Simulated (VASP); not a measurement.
# NaRuS3 in VASP: notebook, part 3 of 3

VASP 6.6.1.

### Step 6. Relaxation of cell and atoms, PBE

File INCAR:

```
SYSTEM = NaRuS3
PREC = Accurate ; ENCUT = 600
EDIFF = 1E-6 ; ISMEAR = 0
SIGMA = 0.1 ; LREAL = .False.
LASPH = .True. ; NELM = 60
ALGO = Normal ; ISIF = 3
LWAVE = .False. ; LCHARG = .False.
GGA = PE ; IBRION = 2
NSW = 100 ; EDIFFG = -0.01
```

File KPOINTS:

```
regular mesh
0
Gamma
  8 8 8
  0 0 0
```

File POSCAR:

```
NaRuS3
1.0
    4.6843680110      0.0000000000      0.0000000000
    0.0000000000      4.6843680110      0.0000000000
    0.0000000000      0.0000000000      4.6843680110
Na Ru S
1 1 3
Direct
    0.0000000000      0.0000000000      0.0000000000
    0.5000000000      0.5000000000      0.5000000000
    0.5000000000      0.5000000000      0.0000000000
    0.5000000000      0.0000000000      0.5000000000
    0.0000000000      0.5000000000      0.5000000000
```

Potentials or basis: VASP PAW PBE potentials, release 64 (Na_pv, Ru_pv, S).

Started as:

```console
$ cat potpaw_PBE.64/Na_pv/POTCAR potpaw_PBE.64/Ru_pv/POTCAR potpaw_PBE.64/S/POTCAR > POTCAR
$ mpirun -np 1 vasp_std > vasp.out
```

OUTCAR:

```text
SYSTEM = NaRuS3
   PREC = Accurate
   ENCUT = 600
   EDIFF = 1E-6
   ISMEAR = 0
   LREAL = .False.
   LASPH = .True.
   NELM = 60
   ISIF = 3
   GGA = PE
   IBRION = 2
   NSW = 100
   EDIFFG = -0.01

 ion  position               nearest neighbor table
   1  0.000  0.000  0.000-
   2  0.500  0.500  0.500-   3 2.34   4 2.34   5 2.34   3 2.34   4 2.34   5 2.34
   3  0.500  0.500  0.000-   2 2.34   2 2.34
   4  0.500  0.000  0.500-   2 2.34   2 2.34
   5  0.000  0.500  0.500-   2 2.34   2 2.34

  LATTYP: Found a simple cubic cell.
 ALAT       =     4.6843680110

  Lattice vectors:

 A1 = (   4.6843680110,   0.0000000000,   0.0000000000)
 A2 = (   0.0000000000,   4.6843680110,   0.0000000000)
 A3 = (   0.0000000000,   0.0000000000,   4.6843680110)

Analysis of symmetry for initial positions (statically):
[... 264 lines left out ...]
  ---------------------------------------------------
  free energy    TOTEN  =       -23.01469304 eV

  energy without entropy =      -22.96912071  energy(sigma->0) =      -22.99190688

 E-fermi :   4.0656     XC(G=0):  -9.4587

 val. band max:        4.0641529884   @ k =   0.3750   0.2500   0.0000
 cond. band min:       4.0781561333   @ k =   0.5000   0.5000   0.0000
 fundamental gap:      0.0140031449
 Fermi energy:         4.0655774976

 k-point     1 :       0.0000    0.0000    0.0000
  band No.  band energies     occupation
      1     -39.2667      2.00000
      2     -39.2667      2.00000
      3     -39.2667      2.00000
      4     -19.5601      2.00000
      5     -19.5601      2.00000
      6     -19.5601      2.00000
[... 613 lines left out ...]
     22       5.2471      0.00000
     23       8.8301      0.00000

 [... further k-points ...]

------------------------ aborting loop because EDIFF is reached ----------------------------------------

  FORCE on cell =-STRESS in cart. coord.  units (eV):
  Direction    XX          YY          ZZ          XY          YZ          ZX
  --------------------------------------------------------------------------------------
  -------------------------------------------------------------------------------------
  Total        0.0044948      0.0044948      0.0044948     -0.0000000     -0.0000000      0.0000000
  in kB        0.0697074      0.0697074      0.0697074     -0.0000000     -0.0000000      0.0000000
  external PRESSURE =       0.0697074 kB  Pullay stress =       0.0000000 kB
[... 20 lines left out ...]
  FREE ENERGIE OF THE ION-ELECTRON SYSTEM (eV)
  ---------------------------------------------------
  free  energy   TOTEN  =       -23.0146930407 eV

  energy  without entropy=      -22.9691207096  energy(sigma->0) =      -22.99190688

 reached required accuracy - stopping structural energy minimisation
```

CONTCAR:

```text
NaRuS3
   1.00000000000000
     4.6922567553288816   -0.0000000000000000    0.0000000000000000
    -0.0000000000000000    4.6922567553288816   -0.0000000000000000
    -0.0000000000000000   -0.0000000000000000    4.6922567553288816
  Na              Ru              S
     1     1     3
Direct
     0.0000000000000000    0.0000000000000000    0.0000000000000000
     0.5000000000000000    0.5000000000000000    0.5000000000000000
     0.5000000000000000    0.5000000000000000    0.0000000000000000
     0.5000000000000000    0.0000000000000000    0.5000000000000000
     0.0000000000000000    0.5000000000000000    0.5000000000000000

  0.00000000E+00  0.00000000E+00  0.00000000E+00
  0.00000000E+00  0.00000000E+00  0.00000000E+00
  0.00000000E+00  0.00000000E+00  0.00000000E+00
  0.00000000E+00  0.00000000E+00  0.00000000E+00
  0.00000000E+00  0.00000000E+00  0.00000000E+00
```

Run time: 1.9 min. Hardware: 1 thread of Intel Xeon 6975P-C (Granite Rapids), shared host; peak memory 0.31 GiB.

Results:

- Free energy: -23.0147 eV
- Relaxed volume: 20.66 Å³/atom
- Relaxed cell: a = 4.692 Å, b = 4.692 Å, c = 4.692 Å, α = 90.00°, β = 90.00°, γ = 90.00°
- Space group after relaxing (to 0.1 Å): Pm-3m (No. 221)
- Energy gained by relaxing: 0.1 meV/atom
- Ionic steps: 3
- Pressure after relaxing: 0.0 GPa

The path:
| step | energy change (eV) | largest force (eV/Å) | pressure (GPa) | volume (Å³) |
| --- | --- | --- | --- | --- |
| 1 | 0.0000 | 0.0000 | 0.39 | 102.79 |
| 2 | -0.0005 | 0.0000 | -0.22 | 103.54 |
| 3 | -0.0006 | 0.0000 | 0.01 | 103.31 |

Final structure:
```
CELL_PARAMETERS angstrom
4.69226 0.00000 0.00000
0.00000 4.69226 0.00000
0.00000 0.00000 4.69226
ATOMIC_POSITIONS crystal
Na 0.00000 0.00000 0.00000
Ru 0.50000 0.50000 0.50000
S 0.50000 0.50000 0.00000
S 0.50000 0.00000 0.50000
S 0.00000 0.50000 0.50000
```

Levels at points of the mesh, in eV from the Fermi level:
```
           k point  band 17  band 18  band 19  band 20  band 21  band 22
(0.00, 0.00, 0.00)    -1.15    -1.15    -0.85    -0.85    -0.48    -0.48
(0.50, 0.00, 0.00)    -1.68    -0.83    -0.69    -0.69     0.41     0.41
(0.50, 0.50, 0.00)    -2.09     0.01     0.25     0.28     0.44     0.44
(0.50, 0.50, 0.50)     0.13     0.13     0.31     0.31     0.31     2.99
```

Caveat: the highest band isn't always empty, so the run may have too few bands.

### Step 7. The runs side by side

```csv
task,cell,k mesh,cutoff (eV),gap on the mesh (eV),pressure (GPa),relaxed volume (Å³/atom)
single point,"a = 4.682, b = 4.682, c = 4.689 Å, 5 atoms, atomic positions A",4 × 4 × 4,520,none,-0.1,-
single point,"a = 4.695 Å, 5 atoms, atomic positions A",8 × 8 × 8,520,none,-0.1,-
relaxation of cell and atoms,"relaxed from a = 4.362, b = 4.362, c = 4.381 Å, 5 atoms, atomic positions A",4 × 4 × 4,600,-,-0.2,20.55
relaxation of cell and atoms,"relaxed from a = 4.348, b = 4.348, c = 4.402 Å, 5 atoms, atomic positions B",4 × 4 × 4,600,none,0.1,21.79
relaxation of cell and atoms,"relaxed from a = 4.684 Å, 5 atoms, atomic positions A",8 × 8 × 8,600,-,0.0,20.66
```

Alike in all rows: level PBE; potentials or basis VASP PAW PBE potentials, release 64 (Na_pv, Ru_pv, S); no spin polarisation; smearing gaussian 0.1 eV.

Caveats: some runs use coarse meshes; the volume moved by over 15 % at a fixed basis, so the end points are rough (at least some runs); the highest band isn't always empty, so the run may have too few bands (at least some runs).

Absolute energies hang on the potentials; compare differences alone.

The gap in the log of VASP goes by the Fermi energy; the results here count the filled bands.

Checking the settings:

There is a warning in the output of one of the VASP runs behind these results (NaRuS3, PBE, 4×4×4 mesh; its input isn't in this part, but step 7 uses its results):

```
Your highest band is occupied at some k-points! Unless you are
performing a calculation for an insulator or semiconductor, without
unoccupied bands, you have included TOO FEW BANDS!! Please increase
the parameter NBANDS in file INCAR to ensure that the highest band
is unoccupied at all k-points. It is always recommended to include
a few unoccupied bands to accelerate the convergence of
molecular-dynamics runs (even for insulators or semiconductors),
since the presence of unoccupied bands improves wavefunction
prediction and helps to suppress 'band-crossings'.
```

With 23 bands the highest one wasn't always empty. A run without an empty band can't tell whether further states should be occupied, and if they should, its results are off.

The run was repeated with this line in the INCAR, all else as before:

```
NBANDS = 33
```

The warning no longer appears.

|  | first run | second run |
| --- | --- | --- |
| relaxed volume per atom (Å³) | 20.55 | 20.55 |

Here the values hardly move, which could only be known by checking.

Both runs used VASP 6.6.1, the later one in a build with local bug fixes. The second took 101 s on one core of an Intel Xeon 6975P-C, on a shared host.
